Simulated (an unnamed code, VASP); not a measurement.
# TiTe2: VASP beside the unnamed code, part 2 of 3

Aim: how closely do two programs agree when they are given the same cell, functional and k mesh? The cell is taken from a series of runs on this material, whose earlier steps may have relaxed, scaled, displaced or heated it; both programs get it as it stands.

VASP 6.6.1 and the unnamed code.

So far: Starting point; the unnamed code: zone-centre phonons, PBE, pair 1.

**3. VASP: zone-centre phonons, PBE, pair 1**

Level of this step: PBE, no spin polarisation; plane waves and PAW (Ti_sv, Te) (VASP).

The same cell, functional, mesh and smearing now go to VASP, with its own data sets.

Lines of VASP's logs that name or quote its potential files are left out.

Contents of INCAR:

```
SYSTEM = TiTe2
PREC = Accurate
ENCUT = 500
EDIFF = 1E-08
NELM = 120
ISMEAR = 0
SIGMA = 0.01
LREAL = .FALSE.
ALGO = Normal
GGA = PE
NBANDS = 18
LASPH = .TRUE.
LORBIT = 11
LWAVE = .FALSE.
LCHARG = .FALSE.
ISIF = 2
LDIPOL = .TRUE.
IDIPOL = 3
DIPOL = 0.5 0.5 0.323
LVHAR = .TRUE.
IBRION = 8
GGA_COMPAT = .FALSE.
NELMDL = -8
KPAR = 2
```

Contents of POSCAR:

```
TiTe2
1.0
    3.7103899003      0.0000000000      0.0000000000
   -1.8551949501      3.2457494057      0.0000000000
    0.0000000000      0.0000000000     31.0000000000
Ti Te
1 2
Direct
    0.3340495073      0.6680990146      0.3225806452
    0.6663085797      0.3326171593      0.3803736769
    0.6663085797      0.3326171593      0.2647876134
```

Contents of KPOINTS:

```
Automatic mesh
0
Gamma
12 12 1
0 0 0
```

The projector-augmented-wave data sets are Ti_sv and Te (PBE family, release 64).

Command:

```sh
$ mpirun -np 2 vasp_std
```

Numbers of over 12 decimals in the logs are rounded to 6 here.

The program printed:

```text
[banner, memory and clock lines left out]
running    2 mpi-ranks, on    1 nodes
 distrk:  each k-point on    1 cores,    2 groups
 distr:  one band on    1 cores,    1 groups

 POSCAR found type information on POSCAR TiTe
 POSCAR found :  2 types and       3 ions
 LDA part: xc-table for (Slater+PW92), standard interpolation
 POSCAR, INCAR and KPOINTS ok, starting setup
 FFT: planning ... GRIDC
 FFT: planning ... GRID_SOFT
 FFT: planning ... GRID
 WAVECAR not read
 entering main loop
       N       E                     dE             d eps       ncg     rms          rms(c)
DAV:   1     0.148560461745E+03    0.14856E+03   -0.99186E+03  1892   0.938E+02
DAV:   2     0.136460822657E+01   -0.14720E+03   -0.14440E+03  2102   0.220E+02
DAV:   3    -0.170036924024E+02   -0.18368E+02   -0.18245E+02  2848   0.709E+01
DAV:   4    -0.180957036638E+02   -0.10920E+01   -0.10869E+01  2172   0.167E+01
DAV:   5    -0.182006895146E+02   -0.10499E+00   -0.10490E+00  2394   0.413E+00
DAV:   6    -0.182016841479E+02   -0.99463E-03   -0.99453E-03  2082   0.514E-01
DAV:   7    -0.182017237709E+02   -0.39623E-04   -0.39622E-04  2414   0.888E-02
DAV:   8    -0.182017240465E+02   -0.27563E-06   -0.27555E-06  2096   0.862E-03    0.119E+01
DAV:   9    -0.187611458503E+02   -0.55942E+00   -0.41500E+01  1870   0.397E+01    0.171E+01
DAV:  10    -0.164567334770E+02    0.23044E+01   -0.49156E+01  2052   0.393E+01    0.665E+00
DAV:  11    -0.159908496033E+02    0.46588E+00   -0.14854E+00  1756   0.844E+00    0.304E+00
DAV:  12    -0.158947129923E+02    0.96137E-01   -0.11551E+00  2232   0.702E+00    0.166E+00
DAV:  13    -0.158904634271E+02    0.42496E-02   -0.32129E-01  1736   0.443E+00    0.103E+00
DAV:  14    -0.158796395415E+02    0.10824E-01   -0.75466E-02  1670   0.211E+00    0.255E-01
[...]
DAV:  26    -0.158795662880E+02   -0.76492E-06   -0.23995E-08  1628   0.928E-04    0.966E-04
DAV:  27    -0.158795684667E+02   -0.21787E-05   -0.53798E-08  1520   0.113E-03    0.320E-04
DAV:  28    -0.158795691206E+02   -0.65391E-06   -0.17040E-08  1554   0.689E-04    0.797E-04
DAV:  29    -0.158795696723E+02   -0.55170E-06   -0.47187E-09  1320   0.373E-04    0.255E-04
DAV:  30    -0.158795698154E+02   -0.14303E-06   -0.26542E-10  1332   0.180E-04    0.132E-04
DAV:  31    -0.158795699239E+02   -0.10851E-06   -0.11529E-09  1316   0.259E-04    0.393E-05
DAV:  32    -0.158795699502E+02   -0.26294E-07    0.58364E-10  1008   0.895E-05    0.392E-05
DAV:  33    -0.158795699537E+02   -0.35452E-08    0.82845E-10   888   0.446E-05
   1 F= -.15879570E+02 E0= -.15879570E+02  d E =-.840654E-14
 Linear response reoptimize wavefunctions to high precision
DAV:   1    -0.158795699588E+02   -0.51173E-08    0.81989E-10  1132   0.348E-05
DAV:   2    -0.158795699588E+02    0.54570E-10    0.86382E-10   902   0.124E-05
 Linear response DOF=           6
 Linear response progress:
  Degree of freedom:   1/  6
       N       E                     dE             d eps       ncg     rms          rms(c)
RMM:   1    -0.738419607631E+00   -0.73842E+00    0.91248E+00  2700   0.132E+02
RMM:   2    -0.701348729282E+00    0.37071E-01   -0.35577E-01  4413   0.466E+00    0.206E-01
RMM:   3    -0.698851360048E+00    0.24974E-02   -0.21629E-02  4978   0.954E-01    0.108E-01
RMM:   4    -0.699263170930E+00   -0.41181E-03   -0.16437E-02  5605   0.473E-01    0.405E-02
RMM:   5    -0.700618702431E+00   -0.13555E-02   -0.88545E-04  5782   0.149E-01    0.197E-02
RMM:   6    -0.701347736178E+00   -0.72903E-03   -0.24234E-04  5474   0.686E-02    0.104E-02
RMM:   7    -0.701324417623E+00    0.23319E-04   -0.48026E-05  5693   0.320E-02    0.336E-03
RMM:   8    -0.701243394608E+00    0.81023E-04   -0.15892E-05  6102   0.151E-02    0.136E-03
RMM:   9    -0.701276731309E+00   -0.33337E-04   -0.60642E-06  6279   0.654E-03    0.290E-04
RMM:  10    -0.701279904386E+00   -0.31731E-05   -0.38914E-06  6476   0.325E-03    0.229E-04
RMM:  11    -0.701290718086E+00   -0.10814E-04   -0.35846E-06  5933   0.193E-03    0.806E-05
[...]
RMM:  18    -0.702497694076E+00    0.49528E-07   -0.12266E-08  3701   0.718E-05    0.302E-06
RMM:  19    -0.702497603768E+00    0.90308E-07   -0.30810E-09  3431   0.526E-05    0.844E-06
RMM:  20    -0.702497653239E+00   -0.49471E-07   -0.13370E-09  3250   0.393E-05    0.463E-06
RMM:  21    -0.702497750967E+00   -0.97728E-07   -0.86570E-11  3213   0.304E-05    0.184E-06
RMM:  22    -0.702497748738E+00    0.22294E-08   -0.61721E-10  2938   0.224E-05    0.146E-06
 first order change of Fermi-energy  -0.81535E+00
 force on displaced ion       1 direction 2 :  -0.000  -5.233   0.000
 Linear response progress:
  Degree of freedom:   3/  6
       N       E                     dE             d eps       ncg     rms          rms(c)
RMM:   1    -0.761035716136E+00   -0.76104E+00    0.19282E+01  1613   0.139E+02
RMM:   2    -0.747646442890E+00    0.13389E-01   -0.40502E-01  2597   0.419E+00    0.494E-01
RMM:   3    -0.727497666140E+00    0.20149E-01   -0.83955E-02  2681   0.123E+00    0.389E-01
RMM:   4    -0.716973549810E+00    0.10524E-01   -0.19051E-02  2739   0.540E-01    0.119E-01
RMM:   5    -0.717166110535E+00   -0.19256E-03   -0.13943E-03  2827   0.192E-01    0.595E-02
RMM:   6    -0.717391218366E+00   -0.22511E-03   -0.53500E-04  3190   0.948E-02    0.446E-02
[...]
RMM:  13    -0.718180224273E+00   -0.15197E-04   -0.74682E-06  3392   0.469E-03    0.333E-04
RMM:  14    -0.718182610603E+00   -0.23863E-05   -0.72464E-06  3398   0.327E-03    0.170E-04
[...]
RMM:  32    -0.718171469929E+00   -0.51922E-08   -0.26453E-07  4126   0.277E-04    0.262E-05
RMM:  33    -0.718171476881E+00   -0.69519E-08   -0.25881E-07  3374   0.245E-04    0.206E-05
RMM:  34    -0.718171493913E+00   -0.17032E-07   -0.24126E-07  2971   0.223E-04    0.257E-05
RMM:  35    -0.718171496182E+00   -0.22692E-08   -0.23566E-07  2732   0.206E-04    0.283E-05
RMM:  36    -0.718171498033E+00   -0.18509E-08   -0.23333E-07  1862   0.192E-04    0.321E-05
RMM:  37    -0.718171500163E+00   -0.21300E-08   -0.22306E-07  1714   0.179E-04    0.353E-05
RMM:  38    -0.718171498937E+00    0.12260E-08   -0.21766E-07  2505   0.169E-04    0.365E-05
RMM:  39    -0.718171497651E+00    0.12857E-08   -0.21175E-07  1778   0.159E-04    0.381E-05
 first order change of Fermi-energy  -0.45865E-01
 force on displaced ion       1 direction 3 :   0.000   0.008 -25.562
 Linear response progress:
  Degree of freedom:   4/  6
       N       E                     dE             d eps       ncg     rms          rms(c)
RMM:   1    -0.417230154755E-01   -0.41723E-01    0.14905E-02  6423   0.103E+00
RMM:   2    -0.408131064102E-01    0.90991E-03   -0.35593E-03  5458   0.321E-01    0.787E-02
RMM:   3    -0.410463440642E-01   -0.23324E-03   -0.76699E-04  6252   0.122E-01    0.442E-02
RMM:   4    -0.411394190300E-01   -0.93075E-04   -0.14285E-04  6695   0.491E-02    0.328E-02
RMM:   5    -0.413247945176E-01   -0.18538E-03   -0.46842E-05  5715   0.362E-02    0.366E-03
RMM:   6    -0.413229165349E-01    0.18780E-05   -0.12453E-05  6893   0.148E-02    0.324E-03
RMM:   7    -0.413183678734E-01    0.45487E-05   -0.37949E-06  6864   0.663E-03    0.562E-04
RMM:   8    -0.413195742070E-01   -0.12063E-05   -0.27720E-06  6999   0.318E-03    0.396E-04
RMM:   9    -0.413198323391E-01   -0.25813E-06    0.11329E-06  6916   0.158E-03    0.293E-04
RMM:  10    -0.413200349492E-01   -0.20261E-06   -0.79751E-07  7040   0.847E-04    0.173E-04
RMM:  11    -0.413201003813E-01   -0.65432E-07    0.40051E-07  7135   0.457E-04    0.842E-05
RMM:  12    -0.413201091890E-01   -0.88077E-08   -0.18031E-07  7179   0.244E-04    0.220E-05
RMM:  13    -0.413201246990E-01   -0.15510E-07    0.13140E-07  7220   0.132E-04    0.113E-05
RMM:  14    -0.413201347754E-01   -0.10076E-07   -0.59906E-08  7256   0.720E-05    0.550E-06
RMM:  15    -0.413201368209E-01   -0.20455E-08    0.22834E-08  7111   0.414E-05    0.156E-06
 first order change of Fermi-energy   0.45049E-04
 force on displaced ion       2 direction 1 :  -1.954   0.017  -0.002
 Linear response progress:
  Degree of freedom:   5/  6
       N       E                     dE             d eps       ncg     rms          rms(c)
RMM:   1    -0.420046073817E-01   -0.42005E-01    0.15339E-02  3715   0.103E+00
RMM:   2    -0.410466177769E-01    0.95799E-03   -0.36765E-03  3201   0.320E-01    0.769E-02
RMM:   3    -0.412686987312E-01   -0.22208E-03   -0.76621E-04  3590   0.122E-01    0.423E-02
RMM:   4    -0.413591084147E-01   -0.90410E-04   -0.13545E-04  3926   0.506E-02    0.329E-02
RMM:   5    -0.415268143397E-01   -0.16771E-03   -0.34173E-05  3329   0.341E-02    0.475E-03
RMM:   6    -0.415379731319E-01   -0.11159E-04   -0.10515E-05  3842   0.157E-02    0.485E-03
RMM:   7    -0.415372502395E-01    0.72289E-06   -0.24793E-06  3723   0.757E-03    0.349E-03
RMM:   8    -0.415339342775E-01    0.33160E-05    0.46338E-07  3742   0.403E-03    0.601E-04
RMM:   9    -0.415328603053E-01    0.10740E-05   -0.41327E-06  4115   0.198E-03    0.289E-04
RMM:  10    -0.415331944301E-01   -0.33412E-06    0.82017E-08  4155   0.890E-04    0.155E-04
RMM:  11    -0.415334466622E-01   -0.25223E-06   -0.32479E-08  4103   0.467E-04    0.612E-05
RMM:  12    -0.415335541163E-01   -0.10745E-06    0.50475E-07  4197   0.255E-04    0.211E-05
RMM:  13    -0.415335609219E-01   -0.68055E-08   -0.73152E-08  4197   0.134E-04    0.881E-06
 first order change of Fermi-energy  -0.10987E+01
 force on displaced ion       2 direction 2 :  -0.000  -2.120   0.027
 Linear response progress:
  Degree of freedom:   6/  6
       N       E                     dE             d eps       ncg     rms          rms(c)
RMM:   1    -0.110569185229E+00   -0.11057E+00   -0.87058E-02  3342   0.220E+00
RMM:   2    -0.803097437697E-01    0.30259E-01   -0.17384E-02  3311   0.554E-01    0.268E-01
RMM:   3    -0.770224790043E-01    0.32873E-02   -0.17254E-02  3213   0.464E-01    0.211E-01
[... 15 lines left out ...]
RMM:  19    -0.748103052939E-01    0.20766E-06   -0.14779E-07  4032   0.741E-05    0.169E-05
RMM:  20    -0.748100714239E-01    0.23387E-06   -0.73177E-08  3742   0.509E-05    0.397E-06
RMM:  21    -0.748099616930E-01    0.10973E-06   -0.59868E-08  3808   0.318E-05    0.545E-06
RMM:  22    -0.748099660941E-01   -0.44010E-08   -0.42620E-08  3964   0.185E-05    0.366E-06
 first order change of Fermi-energy   0.12725E+01
 force on displaced ion       2 direction 3 :   0.000   0.063  -3.706
 Linear response finished
```

OUTCAR, selected parts (step 3):

```text
ion  position               nearest neighbor table
   1  0.334  0.668  0.323-   2 2.80   2 2.80   3 2.80   3 2.80   2 2.80   3 2.80
   2  0.666  0.333  0.380-   1 2.80   1 2.80   1 2.80   3 3.58
   3  0.666  0.333  0.265-   1 2.80   1 2.80   1 2.80   2 3.58

  LATTYP: Found a base centered orthorhombic cell.
 ALAT       =     3.7103899003
 B/A-ratio  =     1.7495462703
 C/A-ratio  =     8.3549170931

 Subroutine GETGRP returns: Found  4 space group operations
 (whereof  2 operations were pure point group operations)

The static configuration has the point symmetry C_1h.
 The point group associated with its full space group is C_2v.

 Found     43 irreducible k-points:

   k-points           NKPTS =     43   k-points in BZ     NKDIM =     43   number of bands    NBANDS=     18

   dimension x,y,z NGX =    28 NGY =   28 NGZ =  240
   dimension x,y,z NGXF=    56 NGYF=   56 NGZF=  480

   ENCUT  =  500.0 eV  36.75 Ry    6.06 a.u.   6.76  6.82 56.52*2*pi/ulx,y,z

   NELECT =      24.0000    total number of electrons

 k-points in reciprocal lattice and weights: Automatic mesh
   0.00000000  0.00000000  0.00000000       0.007
   0.08333333 -0.00000000  0.00000000       0.028
   0.16666667 -0.00000000  0.00000000       0.028
   0.25000000  0.00000000  0.00000000       0.028
   0.33333333  0.00000000  0.00000000       0.028
   0.41666667 -0.00000000  0.00000000       0.028
   0.50000000  0.00000000  0.00000000       0.014
   0.00000000  0.08333333  0.00000000       0.014
   0.08333333  0.08333333  0.00000000       0.028
[...]
0.16666667  0.41666667  0.00000000       0.014
   0.00000000  0.50000000  0.00000000       0.007

 dipolmoment           0.000000      0.000000     -0.000000 electrons x Angstroem

 average (electrostatic) potential at core
       1 -83.9347       2 -96.4005       3 -96.4005

  Total        0.4225862      0.1360946      0.0395659      0.0000000      0.0000000      0.0000000
  in kB        1.8135505      0.5840568      0.1697993      0.0000000      0.0000000      0.0000000
  external PRESSURE =       0.8558022 kB  Pullay stress =       0.0000000 kB

  energy-cutoff  :      500.00
  volume of cell :      373.33
      direct lattice vectors                 reciprocal lattice vectors
     3.710389900  0.000000000  0.000000000     0.269513455  0.154047629  0.000000000
    -1.855194950  3.245749406  0.000000000     0.000000000  0.308095258  0.000000000
     0.000000000  0.000000000 31.000000000     0.000000000  0.000000000  0.032258065

 POSITION                                       TOTAL-FORCE (eV/Angst)
 -----------------------------------------------------------------------------------
      0.00000      2.16848     10.00000         0.000000      0.000945      0.000000
      1.85519      1.07959     11.79158        -0.000000     -0.000472      0.014636
      1.85519      1.07959      8.20842        -0.000000     -0.000472     -0.014636
 -----------------------------------------------------------------------------------
    total drift:                               -0.000000      0.000588     -0.000019

 Eigenvectors and eigenvalues of the dynamical matrix
 ----------------------------------------------------

   1 f  =   11.573965 THz    72.721364 2PiTHz  386.065902 cm-1    47.866050 meV
             X         Y         Z           dx          dy          dz
      0.000000  2.168482 10.000000     0.000000   -0.000000    0.987754
      1.855195  1.079592 11.791584     0.000000    0.001277   -0.110316
      1.855195  1.079592  8.208416    -0.000000   -0.001277   -0.110316

   2 f  =    5.632659 THz    35.391039 2PiTHz  187.885272 cm-1    23.294794 meV
             X         Y         Z           dx          dy          dz
      0.000000  2.168482 10.000000     0.000000    0.917469    0.000000
      1.855195  1.079592 11.791584    -0.000000   -0.281064    0.011333
      1.855195  1.079592  8.208416    -0.000000   -0.281064   -0.011333

   3 f  =    5.385933 THz    33.840812 2PiTHz  179.655371 cm-1    22.274417 meV
             X         Y         Z           dx          dy          dz
      0.000000  2.168482 10.000000     0.917743   -0.000000    0.000000
      1.855195  1.079592 11.791584    -0.280845    0.000000   -0.000000
      1.855195  1.079592  8.208416    -0.280845    0.000000    0.000000

   4 f  =    4.427840 THz    27.820939 2PiTHz  147.696844 cm-1    18.312067 meV
             X         Y         Z           dx          dy          dz
      0.000000  2.168482 10.000000     0.000000   -0.014621    0.000000
      1.855195  1.079592 11.791584    -0.000000    0.004644    0.707016
      1.855195  1.079592  8.208416    -0.000000    0.004644   -0.707016

   5 f  =    1.762867 THz    11.076421 2PiTHz   58.802919 cm-1     7.290630 meV
             X         Y         Z           dx          dy          dz
      0.000000  2.168482 10.000000    -0.000000    0.000000    0.002622
      1.855195  1.079592 11.791584    -0.000000   -0.707095    0.003552
      1.855195  1.079592  8.208416     0.000000    0.707095    0.003552

   6 f  =    1.705191 THz    10.714034 2PiTHz   56.879064 cm-1     7.052102 meV
             X         Y         Z           dx          dy          dz
      0.000000  2.168482 10.000000    -0.000000    0.000000   -0.000000
      1.855195  1.079592 11.791584    -0.707107    0.000000   -0.000000
      1.855195  1.079592  8.208416     0.707107   -0.000000   -0.000000

   7 f/i=    0.001045 THz     0.006565 2PiTHz    0.034854 cm-1     0.004321 meV
             X         Y         Z           dx          dy          dz
      0.000000  2.168482 10.000000     0.000000    0.397538   -0.000000
      1.855195  1.079592 11.791584     0.000000    0.648831   -0.000151
      1.855195  1.079592  8.208416     0.000000    0.648831    0.000151

   8 f/i=    0.001700 THz     0.010681 2PiTHz    0.056705 cm-1     0.007031 meV
             X         Y         Z           dx          dy          dz
      0.000000  2.168482 10.000000     0.397175   -0.000000    0.000000
      1.855195  1.079592 11.791584     0.648942   -0.000000    0.000000
      1.855195  1.079592  8.208416     0.648942   -0.000000   -0.000000

   9 f/i=    2.981305 THz    18.732091 2PiTHz   99.445629 cm-1    12.329681 meV
             X         Y         Z           dx          dy          dz
      0.000000  2.168482 10.000000    -0.000000    0.000000    0.155999
      1.855195  1.079592 11.791584     0.000000    0.003797    0.698440
      1.855195  1.079592  8.208416    -0.000000   -0.003797    0.698440

 ELASTIC MODULI CONTR FROM IONIC RELAXATION (kBar)
 Direction    XX          YY          ZZ          XY          YZ          ZX
 --------------------------------------------------------------------------------
 XX         -35.9643    -13.3638    -81.5568     -0.0000     -0.0000     -0.0000
 YY         -13.3638    -32.7606    -80.6200     -0.0000     -0.0000     -0.0000
 ZZ         -81.5568    -80.6200   -276.0285     -0.0000     -0.0000     -0.0000
 XY          -0.0000     -0.0000     -0.0000    -14.7652      0.0000      0.0000
 YZ          -0.0000     -0.0000     -0.0000      0.0000    -44.4503     -0.0000
 ZX          -0.0000     -0.0000     -0.0000      0.0000     -0.0000    -31.9868
 --------------------------------------------------------------------------------

 vacuum level on the upper side and lower side of the slab         2.528         2.528
```

This run has no spin polarisation, so a moment on Ti, if there is one, isn't seen. The gap is read on the k-mesh alone, so it is an upper bound where the band edges lie off the mesh. Energies printed during the response cycles are not total energies of the cell.

**4. Side by side**

Known differences besides the potentials themselves: the unnamed code cuts the interaction across the vacuum, VASP repeats the sheet with a dipole correction (LDIPOL); the data sets hold 44 valence electrons in the unnamed code (on its PAW soft_1 files) and 24 in VASP; the cutoff is 420 eV in the unnamed code and 500 eV in VASP. Total energies have different zeros and are not compared.

Compared:

| quantity | unnamed code | VASP | difference |
| --- | --- | --- | --- |
| frequency 9 of the sorted lists (cm⁻¹) | 258.9 | 386.1 | -127.1 |

That frequency is where the two lists differ most. Here are all the zone-centre modes by rising frequency (cm⁻¹; imaginary ones negative). Three are rigid translations and should lie at zero:

| program | modes |
| --- | --- |
| unnamed code | 0.0, 0.0, 0.0, 57.0, 58.9, 147.5, 179.2, 187.6, 258.9 |
| VASP | -99.4, -0.1, 0.0, 56.9, 58.8, 147.7, 179.7, 187.9, 386.1 |

Not compared: the zone-centre modes one by one (VASP has an acoustic mode far from zero). Where the cell holds vacuum, a pressure given here is an average over it and none of the material.

**A fault in the set-up: the dipole correction in a response run**

The input of VASP's phonon run in step 3 combines linear response (IBRION = 8) with the dipole correction (LDIPOL). VASP doesn't warn of that, but in this version the combination can spoil the modes that move atoms along the normal. The modes show it: a free slab can be moved in any direction at no cost, so three of them must be zero, yet only two lie within 10 cm⁻¹ of zero.

The rerun leaves the dipole correction out. Changes to INCAR:

```diff
-LDIPOL = .TRUE.
-IDIPOL = 3
-DIPOL = 0.5 0.5 0.323
-LVHAR = .TRUE.
-KPAR = 2
+KPAR = 16
```

KPAR shares the k points among the ranks. The runs of the test:

| run | LDIPOL |
| --- | --- |
| first run | on |
| rerun | off |
| finite displacements | on |

The modes in cm⁻¹, with imaginary ones negative and each column sorted, so that a row need not be the same vibration throughout:

| no. | first run | rerun | finite displacements | unnamed code, unchanged |
| --- | --- | --- | --- | --- |
| 1 | -99.4 | 0.0 | -0.1 | 0.0 |
| 2 | -0.1 | 0.0 | -0.1 | 0.0 |
| 3 | 0.0 | 0.0 | 0.0 | 0.0 |
| 4 | 56.9 | 56.9 | 56.8 | 57.0 |
| 5 | 58.8 | 58.8 | 58.7 | 58.9 |
| 6 | 147.7 | 147.7 | 147.7 | 147.5 |
| 7 | 179.7 | 179.5 | 179.6 | 179.2 |
| 8 | 187.9 | 187.9 | 188.0 | 187.6 |
| 9 | 386.1 | 258.9 | 258.7 | 258.9 |

Finite displacements (IBRION = 6) are an independent check, and do work with the dipole correction. Row by row, the rerun and that check differ by at most 0.2 cm⁻¹. The first run was on 2 MPI ranks of AMD EPYC 7R43 (Zen 3), shared host. The new runs used another build of VASP 6.6.1, on 16 MPI ranks of AMD EPYC (Zen 4) in a virtual machine, shared host.

Other runs of this study shared this setting, and were rerun too (modes are numbered from the lowest):

| run | quantity | first | rerun |
| --- | --- | --- | --- |
| PBE phonon run, first cell vector 3.748 Å | mode 1 (cm⁻¹) | -99.4 | -0.1 |
|  | mode 9 (cm⁻¹) | 386.0 | 258.9 |

Row by row, the first run and the rerun differ most at no. 1 (-99.4 against 0.0 cm⁻¹) and no. 9 (386.1 against 258.9 cm⁻¹). Row by row, the rerun and the unnamed code differ by at most 0.4 cm⁻¹. These values supersede the first ones. Other numbers and conclusions above still rest on the first settings, and may be off too.

[end of part 2 of 3]

[Lines on the potential files, build, host, timing and source positions are cut from VASP's logs without a mark.]

[Logs are printed without paths, hosts, clocks, repeated set-up lines and the standing remarks that a program may print on its own settings, such as how far it seeks lower states.]

[Hosts, paths, dates, database ids (printed as entryN), source tags and the programs' standing remarks are cut or masked in the printed files.]

[VASP runs that did not converge can be left out without a line of their own.]
